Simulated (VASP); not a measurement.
# PbSe (F-43m) in VASP: G0W0 quasiparticle levels with LDA

Aim: the G0W0 quasiparticle levels of PbSe with LDA.

Everything below comes from runs of VASP 6.6.1. Logs are shortened: lines on timing, memory, paths and dates and some standing lists are left out, and cuts for length are marked.

## Step 1: The cell of the first run

It takes space group F-43m (No. 216, cubic). Conventional cell: a = 6.846 Å, b = 6.846 Å, c = 6.846 Å, α = 90.00°, β = 90.00°, γ = 90.00°. Pb (site symmetry -43m) has 4 Se at 2.96 Å within 3.9 Å. Se (site symmetry -43m) has 4 Pb at 2.96 Å within 3.9 Å.

## Step 2: G0W0 quasiparticle levels, LDA

POSCAR reads:

```
PbSe
1.0
    0.0000000000      3.4232041400      3.4232041400
    3.4232041400      0.0000000000      3.4232041400
    3.4232041400      3.4232041400      0.0000000000
Pb Se
1 1
Direct
    0.0000000000      0.0000000000      0.0000000000
    0.2500000000      0.2500000000      0.2500000000
```

INCAR.step1 reads:

```
SYSTEM = PbSe
PREC = Accurate
ENCUT = 500
EDIFF = 1E-8
ISMEAR = 0
SIGMA = 0.01
LREAL = .False.
LASPH = .True.
NELM = 100
ALGO = Normal
LWAVE = .True.
LCHARG = .False.
GGA = CA
```

INCAR.step2 reads:

```
SYSTEM = PbSe
PREC = Accurate
ENCUT = 500
EDIFF = 1E-8
ISMEAR = 0
SIGMA = 0.01
LREAL = .False.
LASPH = .True.
NELM = 1
ALGO = Exact
LWAVE = .True.
LCHARG = .False.
GGA = CA
NBANDS = 57
LOPTICS = .True.
ISTART = 1
```

INCAR.step3 reads:

```
SYSTEM = PbSe
PREC = Accurate
ENCUT = 500
EDIFF = 1E-8
ISMEAR = 0
SIGMA = 0.01
LREAL = .False.
LASPH = .True.
ALGO = EVGW0
LWAVE = .False.
LCHARG = .False.
GGA = CA
NELMGW = 1
NBANDS = 57
ENCUTGW = 60.0
NOMEGA = 48
PRECFOCK = Fast
ISTART = 1
NBANDSGW = 19
```

KPOINTS reads:

```
Automatic mesh
0
Gamma
  2 2 2
  0 0 0
```

Potentials or basis: VASP PAW LDA potentials, release 64 (Pb_d_GW, Se_GW).

The run is started by

```bash
$ cat potpaw_LDA.64/Pb_d_GW/POTCAR potpaw_LDA.64/Se_GW/POTCAR > POTCAR
$ cp INCAR.step1 INCAR
$ mpirun -np 1 vasp_std > vasp.out
$ cp INCAR.step2 INCAR
$ mpirun -np 1 vasp_std > vasp.out
$ cp INCAR.step3 INCAR
$ mpirun -np 1 vasp_std > vasp.out
```

OUTCAR:

```text
SYSTEM = PbSe
   PREC = Accurate
   ENCUT = 500
   EDIFF = 1E-8
   ISMEAR = 0
   LREAL = .False.
   LASPH = .True.
   GGA = CA
   NELMGW = 1
   ENCUTGW = 60.0
   PRECFOCK = Fast
   ISTART = 1

 ion  position               nearest neighbor table
   1  0.000  0.000  0.000-   2 2.96   2 2.96   2 2.96   2 2.96
   2  0.250  0.250  0.250-   1 2.96   1 2.96   1 2.96   1 2.96

  LATTYP: Found a face centered cubic cell.
 ALAT       =     6.8464082800

  Lattice vectors:

 A1 = (   0.0000000000,   3.4232041400,   3.4232041400)
 A2 = (   3.4232041400,   0.0000000000,   3.4232041400)
 A3 = (   3.4232041400,   3.4232041400,   0.0000000000)

Analysis of symmetry for initial positions (statically):
=====================================================================
 Subroutine PRICEL returns:
 Original cell was already a primitive cell.

 Routine SETGRP: Setting up the symmetry group for a
 face centered cubic supercell.

 Subroutine GETGRP returns: Found 24 space group operations
 (whereof 24 operations were pure point group operations)
 out of a pool of 48 trial point group operations.

The static configuration has the point symmetry T_d .

Analysis of symmetry for dynamics (positions and initial velocities):
=====================================================================
 Subroutine PRICEL returns:
 Original cell was already a primitive cell.

 Routine SETGRP: Setting up the symmetry group for a
 face centered cubic supercell.

 Subroutine GETGRP returns: Found 24 space group operations
 (whereof 24 operations were pure point group operations)
 out of a pool of 48 trial point group operations.

The dynamic configuration has the point symmetry T_d .

 Subroutine INISYM returns: Found 24 space group operations
 (whereof 24 operations are pure point group operations),
 and found     1 'primitive' translations

----------------------------------------------------------------------------------------

                                     Primitive cell

  volume of cell :      80.2284

  direct lattice vectors                    reciprocal lattice vectors
     0.000000000  3.423204140  3.423204140    -0.146061987  0.146061987  0.146061987
[... 35 lines left out ...]

 Subroutine IBZKPT returns following result:
 ===========================================

 Found      3 irreducible k-points:

 Following reciprocal coordinates:
            Coordinates               Weight
  0.000000  0.000000  0.000000      1.000000
  0.500000  0.000000  0.000000      4.000000
  0.500000  0.500000  0.000000      3.000000
   k-points           NKPTS =      3   k-points in BZ     NKDIM =      8   number of bands    NBANDS=     57
   number of dos      NEDOS =    301   number of ions     NIONS =      2
   total plane-waves  NPLWV =  46656
   dimension x,y,z NGX =    36 NGY =   36 NGZ =   36
   dimension x,y,z NGXF=    72 NGYF=   72 NGZF=   72
   ions per type =               1   1
   NGX,Y,Z   is equivalent  to a cutoff of  12.36, 12.36, 12.36 a.u.
   NGXF,Y,Z  is equivalent  to a cutoff of  24.72, 24.72, 24.72 a.u.
 SYSTEM =  PbSe
   PREC   = accura    normal or accurate (medium, high low for compatibility)
   ISTART =      1    job   : 0-new  1-cont  2-samecut
   ICHARG =      0    charge: 1-file 2-atom 10-const
   ISPIN  =      1    spin polarized calculation?
   LNONCOLLINEAR =      F non collinear calculations
   LSORBIT =      F    spin-orbit coupling
   LASPH  =      T    aspherical Exc in radial PAW
   ENCUT  =  500.0 eV  36.75 Ry    6.06 a.u.   8.83  8.83  8.83*2*pi/ulx,y,z
   NELM   =     60;   NELMIN=  2; NELMDL=  0     # of ELM steps
   EDIFF  = 0.1E-07   stopping-criterion for ELM
   LREAL  =      F    real-space projection
   EDIFFG = 0.1E-06   stopping-criterion for IOM
   NSW    =      0    number of steps for IOM
   IBRION =     -1    ionic relax: 0-MD 1-quasi-New 2-CG
   NFREE  =      0    steps in history (QN), initial steepest desc. (CG)
   ISIF   =      0    stress and relaxation
   ISYM   =      3    0-nonsym 1-usesym 2-fastsym
   POTIM  = 0.5000    time-step for ionic-motion
   TEBEG  =    0.0;   TEEND  =   0.0 temperature during run
   PSTRESS=    0.0 pullay stress
   NELECT =      22.0000    total number of electrons
   NUPDOWN=      -1.0000    fix difference up-down
   EMIN   =  10.00;   EMAX   =-10.00  energy-range for DOS
   EFERMI =   0.00;   METHOD = LEGACY
   ISMEAR =     0;   SIGMA  =   0.01  broadening in eV -4-tet -1-fermi 0-gaus
   EFERMI_NEDOS =   21; number of points for ismear=-14 and -15
   IALGO  =     38    algorithm
   IMIX   =      4    mixing-type and parameters
     AMIX     =   0.40;   BMIX     =  1.00
     AMIX_MAG =   1.60;   BMIX_MAG =  1.00
  volume/ion in A,a.u.               =      40.11       270.70
  Fermi-wavevector in a.u.,A,eV,Ry     =   1.063587  2.009888 15.391139  1.131217
  Thomas-Fermi vector in A             =   2.199077
   LORBIT       =      0    0 simple, 1 ext, 2 COOP (PROOUT), +10 PAW based schemes
   GGA     = CA    functional components
   LHFCALC =     T    Hartree Fock is set to
   PRECFOCK=fast      Normal, Fast or Accurate (Low or Medium for compatibility)
   ENCUT4O =  -1.0   cutoff for four orbital integrals eV
   NKREDX  =     1    reduce k-point grid by
   NKREDY  =     1    reduce k-point grid by
   NKREDZ  =     1    reduce k-point grid by
   AEXX    =    1.0000 exact exchange contribution
   HFSCREEN=    0.0000 screening length (either q_TF or 0.3 A-1)
   HFSCREENC=   0.0000 screening length for correlation (either q_TF or 0.3 A-1)
   ENCUTFOCK=  -1.0 apply spherical cutoff to Coloumb kernel
   IVDW    =     0    specifies the selected vdW correction
   LEPSILON=     F    determine dielectric tensor
   LRPA    =     F    only Hartree local field effects (RPA)
   LRPAFORCE           =     F    calculate RPA forces
   ENCUTGW             =  60.0    cutoff for response function in eV
   ENCUTGWSOFT         =  48.0    soft cutoff for Coulomb kernel in GW response function in eV
   ENCUTLF             =  -1.0    cutoff for local field effects
   NELMGW              =     1    number of iterations in solving QP/BSE equation
   NELMHF              =     1    number of iterations in the inner HF iteration
   NKREDLFX            =     1    NKREDLFY  =   1   NKREDLFZ  =   1
 non-spin polarized calculation
 Gauss-broadening in eV      SIGMA  =   0.01
  energy-cutoff  :      500.00
  volume of cell :       80.23
 maximum number of plane-waves:      2085
 NGX is ok and might be reduce to    36
  NGX = 20; NGY = 20; NGZ = 20
   NGX = 17   NGY = 17   NGZ = 17
 maximum number of plane-waves:        92
 NGX is ok and might be reduce to    14

 QP shifts <psi_nk| G(iteration)W_0 |psi_nk>: iteration 1
 for sc-GW calculations column KS-energies equals QP-energies in previous step
 and V_xc(KS)=  KS-energies - (<T + V_ion + V_H > + <T+V_H+V_ion>^1  + <V_x>^1)

 k-point   1 :       0.0000    0.0000    0.0000
  band No.  KS-energies  QP-energies   sigma(KS)   V_xc(KS)     V^pw_x(r,r')   Z            occupation Imag(sigma)

      1    -138.0371    -166.9785     -30.2040       6.2331     -36.1385       0.7943       2.0000       1.2283
      2     -15.9502     -24.8276     -20.7657      -9.8538     -25.2959       0.8136       2.0000       1.1813
      3     -15.9502     -24.8276     -20.7657      -9.8538     -25.2959       0.8136       2.0000       1.1813
      4     -15.9502     -24.8276     -20.7657      -9.8538     -25.2959       0.8136       2.0000       1.1813
      5     -15.9154     -24.8188     -20.7812      -9.8295     -25.2703       0.8130       2.0000       1.1511
      6     -15.9154     -24.8188     -20.7812      -9.8295     -25.2703       0.8130       2.0000       1.1511
[... 44 lines left out ...]
      5     -15.9220     -24.8236     -20.7693      -9.8269     -25.2622       0.8135       2.0000       1.1566
      6     -15.9091     -24.7711     -20.7902      -9.8311     -25.2780       0.8086       2.0000       1.1481
[... 11 lines left out ...]
     18      10.6112      12.0096      -6.6575      -8.2832      -3.3557       0.8601       0.0000      -0.8979
     19      10.6112      12.0096      -6.6575      -8.2832      -3.3557       0.8601       0.0000      -0.8979
```

OUTCAR.step2:

```text
SYSTEM = PbSe
   PREC = Accurate
   ENCUT = 500
   EDIFF = 1E-8
[... 611 lines left out ...]
  --------------------------------------------------------------------------------------------------------------
     0.00000     6.94429     6.94429     6.94429     0.00000    -0.00000    -0.00000
     2.09994     9.16888     9.16888     9.16888     0.00000    -0.00000    -0.00000
     4.19987     1.53014     1.53014     1.53014     0.00000    -0.00000    -0.00000
     6.29981    -3.15708    -3.15708    -3.15708    -0.00000     0.00000    -0.00000
     8.39975     1.23760     1.23760     1.23760    -0.00000     0.00000    -0.00000
    10.49968    -0.92838    -0.92838    -0.92838     0.00000    -0.00000     0.00000
[... 92 lines left out ...]
   205.79380     0.99194     0.99194     0.99194     0.00000     0.00000     0.00000
   207.89373     0.99211     0.99211     0.99211     0.00000     0.00000     0.00000
```

Wall time 34 s (1 thread of Intel Xeon 6975P-C (Granite Rapids), shared host); peak memory 0.63 GiB.

What came out:

| Item | Value |
| --- | --- |
| Quasiparticle gap | 2.52 eV |
| Least direct quasiparticle gap | 2.52 eV |
| Band gap of the starting levels on the mesh | 1.01 eV |
| Least direct gap of the starting levels on the mesh | 1.01 eV |

Caveat: the k points lie up to 0.79 Å⁻¹ apart; screening cutoff and mesh are small and nothing is extrapolated, so the quasiparticle values aren't converged; spin-orbit coupling is left out, which moves the levels of the heavy elements.

Checking the settings:

There is a warning in the output of the VASP run above:

```
Automatic setting of frequency mesh for GW failed. Frequency mesh
properly not suitable for determining QP energies. Consider
increasing number of kpoints.
```

The frequency grid, with NOMEGA = 48 and OMEGAMAX left to VASP, is too coarse for a Kohn–Sham gap of 1.01 eV. The warning speaks of k-points, but it appears when OMEGAMAX/NOMEGA is more than about half the Kohn–Sham gap, and a denser frequency grid ends it on the same k mesh.

So the calculation was run again with these lines in the INCAR, all else as before:

```
NOMEGA = 96
OMEGAMAX = 30
```

The warning no longer appears. A third run, with NOMEGA = 192, tests whether that is enough.

|  | first run | second run | third run |
| --- | --- | --- | --- |
| quasiparticle gap (eV) | 2.52 | 1.60 | 1.59 |

The coarse grid made the gap 0.92 eV wider than the second run's. Refining further moves it by only 0.01 eV, so about 1.59 eV is the value to keep from these settings. The k mesh, the bands and the response cutoff are unchanged, so this says nothing about their convergence.

All runs used VASP 6.6.1, the later ones in a build with local bug fixes that don't change this comparison. The second took 58 s on one core of an Intel Xeon 6975P-C, on a shared host.
